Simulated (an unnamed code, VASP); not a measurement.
# Cross-check of SnTeSe between VASP and the unnamed code

Wanted: the spread between two codes on one cell, functional and k mesh. The cell is taken from a series of runs on this material, whose earlier steps may have relaxed, scaled, displaced or heated it; both programs get it as it stands.

Program: the unnamed code. Level of theory: plane waves, with VASP 6.6.1 beside it; PBE. Results are calculated unless marked as measured.

### Step 1. The structure

The cell holds 3 atoms: 1 Sn, 1 Se and 1 Te. Cell: a = 4.033 Å, b = 4.003 Å, c = 30.000 Å, α = 90.0°, β = 90.0°, γ = 120.2°. Vacuum lies along c.

Coordinates:

```cif
data_structure
_symmetry_space_group_name_H-M 'P 1'
_symmetry_Int_Tables_number 1
_cell_length_a 4.0325
_cell_length_b 4.0026
_cell_length_c 30.0000
_cell_angle_alpha 90.000
_cell_angle_beta 90.000
_cell_angle_gamma 120.247
_cell_volume 418.30
loop_
_atom_site_label
_atom_site_type_symbol
_atom_site_fract_x
_atom_site_fract_y
_atom_site_fract_z
_atom_site_occupancy
Sn1 Sn 0.00060 0.00120 0.33522 1
Se2 Se 0.33389 0.66778 0.38711 1
Te3 Te 0.66551 0.33102 0.27434 1
```

### Step 2. The unnamed code: zone-centre phonons, PBE

The unnamed code runs on its PAW soft_1 files.

Second derivatives magnify differences that forces hide, and they need a tight electronic threshold.

Input file input.yaml:

```yaml
crystal:
  lattice:
    - [4.0325384015, 0.0, 0.0]
    - [-2.0162692007, 3.4577036608, 0.0]
    - [0.0, 0.0, 30.0]
  atoms:
    - { symbol: Sn, position: [0.0005977389, 0.0011954777, 0.3352226253] }
    - { symbol: Se, position: [0.333890044, 0.6677800881, 0.3871058323] }
    - { symbol: Te, position: [0.6655122171, 0.3310244342, 0.2743382089] }
  periodic: [true, true, false]
kpoints:
  mp_grid: { grid: [12, 12, 1] }
hamiltonian:
  xc: pbe
  pseudopotentials: { kind: paw, paw: { folder: soft_1 } }
scf:
  occupations: { method: methfessel_paxton, width: 0.2 }
output:
  eigenvalues: true
phonons:
  method: dfpt
```

On the command line:

```console
$ dft run input.yaml --threads 8 --pin off --max-ram 16384MiB --backend cpu --events-out ev --progress --plain --runs-dir out
```

Numbers of over 12 decimals in the logs are rounded to 6 here.

Output:

```text
zone centre: on kpoints.mp_grid the ground state, and the responses unless they are solved on pairs of k-points, stand on 43 of the mesh's 144 k-points, reduced under 2 symmetry operations, with k and −k counted as one. Each operation leaves every solved displacement unchanged or reverses it
Engine: dft, x86_64-unknown-linux-gnu
Pseudopotentials: kind: paw
Pseudopotential: Sn, paw, valence charge 14, recommended cutoff 420 eV (normal), soft_1/Sn.paw
Pseudopotential: Se, paw, valence charge 16, recommended cutoff 420 eV (normal), soft_1/Se.paw
Pseudopotential: Te, paw, valence charge 16, recommended cutoff 420 eV (normal), soft_1/Te.paw
Functional definition: PBE
  parameter kappa = 0.804
  parameter beta = 0.066725
  exchange = pbe_x(kappa = kappa, mu = beta*pi^2/3)
  correlation = pbe_c(beta = beta)
Crystal: 3 atoms, lattice volume = 418.300 Å³
Basis set: ecut = 420 eV, 8229 PW (Γ), exchange–correlation on 54×54×432 points (8 copies of the dense FFT grid, shifted against one another)
Bands: 28, of which v1, the nominal top of the filled ones, is band 23 counted from 1 (22 counted from 0)
Symmetry: 2 space group operations
k-points: 43 of 144 (time reversal used)
Non-local potential: Sn, projectors of the file, l = 0: 2, l = 1: 2, l = 2: 2, l = 3: 1
Non-local potential: Se, projectors of the file, l = 0: 2, l = 1: 2, l = 2: 3, l = 3: 1
Non-local potential: Te, projectors of the file, l = 0: 2, l = 1: 2, l = 2: 2, l = 3: 1
PAW form: soft (Blöchl's): semilocal exchange-correlation on the pseudo side does not see the compensation charge
PAW one-centre angular grid: Sn, 590 points (default); XC on 64 Gauss nodes
PAW one-centre angular grid: Se, 590 points (default); XC on 64 Gauss nodes
PAW one-centre angular grid: Te, 590 points (default); XC on 64 Gauss nodes
Initial density: superposition of atomic densities (neutral atoms: chi_scale 0, normalization atom)
Initial wavefunctions: pseudopotential atomic-orbital guess
Functional: x = pbe(κ = 0.804, μ = 0.219515), c = pbe(β = 0.066725)
iter 1 solved again at ethr=1.92e-3 eV; its pass at ethr=3.10e-3 eV (dr2=8.83e-1 eV) is discarded
SCF iter   1: F=—  HF=-18474.147539 eV  |F-HF|=—  |Δ(HF+E_count)|=         —  Δρ=1.11e-2  dr2=8.95e-1  ethr=1.92e-3  ⟨swp⟩=1.1  Hψ=9504  notcnv=0
preconditioner: auto → LDOS  [metal: Δε(μ)=0.001 eV  Ē_g=8.965 eV  σ=0.200 eV  W_gap=0.01  n_scr=48 (ndim 8)  ℏωp=7.3 eV  f_vac=0.754  D(μ)=0.97/eV (n_scr^D=6)  β→1.0]
SCF iter   2: F=—  HF=-18474.075179 eV  |F-HF|=—  |Δ(HF+E_count)|=   7.24e-2  S|Δr|=    0.00e0  Δρ=6.79e-3  dr2=8.92e-1  ethr=1.92e-3  ⟨swp⟩=4.1  Hψ=3123  notcnv=0  defer=9
SCF iter   3: F=—  HF=-18473.957543 eV  |F-HF|=—  |Δ(HF+E_count)|=   1.18e-1  S|Δr|=    0.00e0  Δρ=1.33e-3  dr2=3.04e-2  ethr=1.92e-3  ⟨swp⟩=2.8  Hψ=2073  notcnv=0  defer=11
SCF iter   4: F=—  HF=-18473.955697 eV  |F-HF|=—  |Δ(HF+E_count)|=   1.85e-3  S|Δr|=    0.00e0  Δρ=5.11e-4  dr2=3.08e-3  ethr=6.61e-5  ⟨swp⟩=3.4  Hψ=2423  notcnv=0  defer=11
SCF iter   5: F=—  HF=-18473.955156 eV  |F-HF|=—  |Δ(HF+E_count)|=   5.41e-4  S|Δr|=    0.00e0  Δρ=1.15e-4  dr2=1.35e-4  ethr=6.70e-6  ⟨swp⟩=2.7  Hψ=1875  notcnv=0  defer=11
SCF iter   6: F=—  HF=-18473.955199 eV  |F-HF|=—  |Δ(HF+E_count)|=   4.26e-5  S|Δr|=    0.00e0  Δρ=3.65e-5  dr2=1.25e-5  ethr=2.94e-7  ⟨swp⟩=3.3  Hψ=2580  notcnv=0  defer=11
SCF iter   7: F=—  HF=-18473.955202 eV  |F-HF|=—  |Δ(HF+E_count)|=   3.31e-6  S|Δr|=    0.00e0  Δρ=1.04e-5  dr2=5.21e-7  ethr=2.72e-8  ⟨swp⟩=3.4  Hψ=2225  notcnv=0  defer=11
SCF iter   8: F=—  HF=-18473.955250 eV  |F-HF|=—  |Δ(HF+E_count)|=   4.74e-5  S|Δr|=    0.00e0  Δρ=2.66e-6  dr2=3.82e-8  ethr=1.13e-9  ⟨swp⟩=3.7  Hψ=2462  notcnv=0  defer=11
SCF iter   9: F=—  HF=-18473.955250 eV  |F-HF|=—  |Δ(HF+E_count)|=   3.46e-8  S|Δr|=    0.00e0  Δρ=9.06e-7  dr2=3.04e-9  ethr=8.31e-11  ⟨swp⟩=3.0  Hψ=2406  notcnv=0  defer=11
SCF iter  10: F=—  HF=-18473.955250 eV  |F-HF|=—  |Δ(HF+E_count)|=   3.60e-8  S|Δr|=    0.00e0  Δρ=2.10e-7  dr2=1.30e-10  ethr=6.60e-12  ⟨swp⟩=3.8  Hψ=2764  notcnv=0  defer=11
SCF iter  11: F=—  HF=-18473.955250 eV  |F-HF|=—  |Δ(HF+E_count)|=   4.95e-9  S|Δr|=    0.00e0  Δρ=4.60e-8  dr2=1.63e-11  ethr=1.00e-12  ⟨swp⟩=2.6  Hψ=1951  notcnv=0  defer=11
SCF iter  12: F=-18473.955250 eV  HF=-18473.955250 eV  |F-HF|=2.55e-11  |Δ(HF+E_count)|=  5.35e-10  S|Δr|=    0.00e0  Δρ=8.86e-9  dr2=5.18e-13  ethr=1.00e-12  ⟨swp⟩=16.0  Hψ=8244  notcnv=0
SCF 1 converged in 12 iterations: F = -18473.955250 eV  dr2 = 5.18e-13
  greatest PAW one-centre occupation: 1.000 electrons in one spin orbital (limit 2), on the Se atom at site 1 (counted from 0), in its partial waves of l = 2
DFPT response loops at Γ: preconditioner auto → none (partly filled bands, converged f_vac=0.759); β = 0.50; Broyden in place of MSR1
SCF converged after 12 iterations
Stability not checked: this state was not tested for a lower state beside it, because cold or Methfessel-Paxton smearing, or corrected tetrahedra, fill the levels in a way that the test cannot read (fill_not_monotonic; see scf.lower_state_search)
Free energy (F): -18473.955250 eV
Harris-Foulkes:  -18473.955250 eV  (|F-HF|=2.55e-11)
Internal energy: -18473.953988 eV  (E = F + TS)
E sigma→0 (E₀):  -18473.954934 eV
Entropy (-TS):   -0.001262 eV (-0.421 meV/atom)
Fermi energy:    -5.269273 eV
Step filling:    the computed levels leave a gap of 0.0189 eV = 0.1 smearing widths at the electron count; against every level under it full and every level over it empty, smearing changes F+E_penalty+E_count by -1.230 meV and its σ→0 estimate by -0.914 meV
--- Per-component energies (eV) ---
  E_band       = -1375.015837
  E_kinetic    = 449.030520
  E_local      = -84817.809739  (includes V_loc(G=0)·N_el)
  E_nonlocal   = -143.392644
  E_hartree    = 42158.811708
  E_xc         = -331.548233
  E_vxc        = -270.093622  (∫ρ·V_xc dr)
  E_paw        = -11172.473738  (= ΣΔE_a)
  E_vpaw       = -910.373792  (= ΣTr[D̂ρ^β])
  E_aug_tail   = 0.000029  (compensation charges beyond the density's cutoff)
  E_ewald      = 35383.428108
  E_smearing   = -0.001262  (= −TS)
  E_closure    = 0.000000  (closes the sum)
  Σ components = -18473.955250   (vs F -18473.955250, Δ=0.00e0)
--- Band table (eV; the first three rows and the last of 43) ---
  k-point 0: bands = [... 19 lower, -6.4621, -6.4238, -5.2647, -5.1918, -4.6412, -2.6050, -1.7439 (-1.7439°), -1.6880, ... 1 higher]
  k-point 1: bands = [... 19 lower, -6.8018, -6.5999, -5.7314, -5.3017, -4.2464, -2.3120, -1.6910 (-1.6910°), -1.5934, ... 1 higher]
  k-point 2: bands = [... 19 lower, -6.9231, -6.8103, -6.5249, -5.4178, -3.9904, -2.3153, -1.2452 (-1.2452°), -1.0479, ... 1 higher]
  k-point 42: bands = [... 19 lower, -8.7890, -8.0238, -6.8696, -6.1574, -4.2772, -1.5527, -0.6960, -0.2383, ... 1 higher]
  ° read free of the cell's end (the report's vacuum.weakly_bound_levels)
--- Phonons (Γ-DFPT): 9 representative perturbations + reference, on 43 of 144 k-points (Σ response iterations 32) ---
  k mesh reduced under 2 symmetry operations, with k and −k counted as one. Each operation leaves every solved displacement unchanged or reverses it
  ASR residual: 1.547e-4 → 0.000e0 eV/Å²; symmetrization residual: 3.709e-5 eV/Å²
  ASR residual per site (eV/Å²): 1.55e-4 2.07e-5 4.57e-5
  Γ frequencies (cm⁻¹): 0.00 0.00 0.00 75.85 78.40 111.83 114.87 130.54 206.04
  non-analytic LO–TO correction: not included (Born effective charges unavailable; polar crystals: no LO–TO splitting at Γ)
```

Elapsed: 58 s, on 8 threads of AMD EPYC 7B13 (Zen 3), shared host; peak memory 2.3 GiB.

(Continued in part 2 of 2.)

[Lines on the potential files, build, host, timing and source positions are cut from VASP's logs without a mark.]

[Logs are printed without paths, hosts, clocks, repeated set-up lines and the standing remarks that a program may print on its own settings, such as how far it seeks lower states.]

[Hosts, paths, dates, database ids (printed as entryN), source tags and the programs' standing remarks are cut or masked in the printed files.]

[VASP runs that did not converge can be left out without a line of their own.]
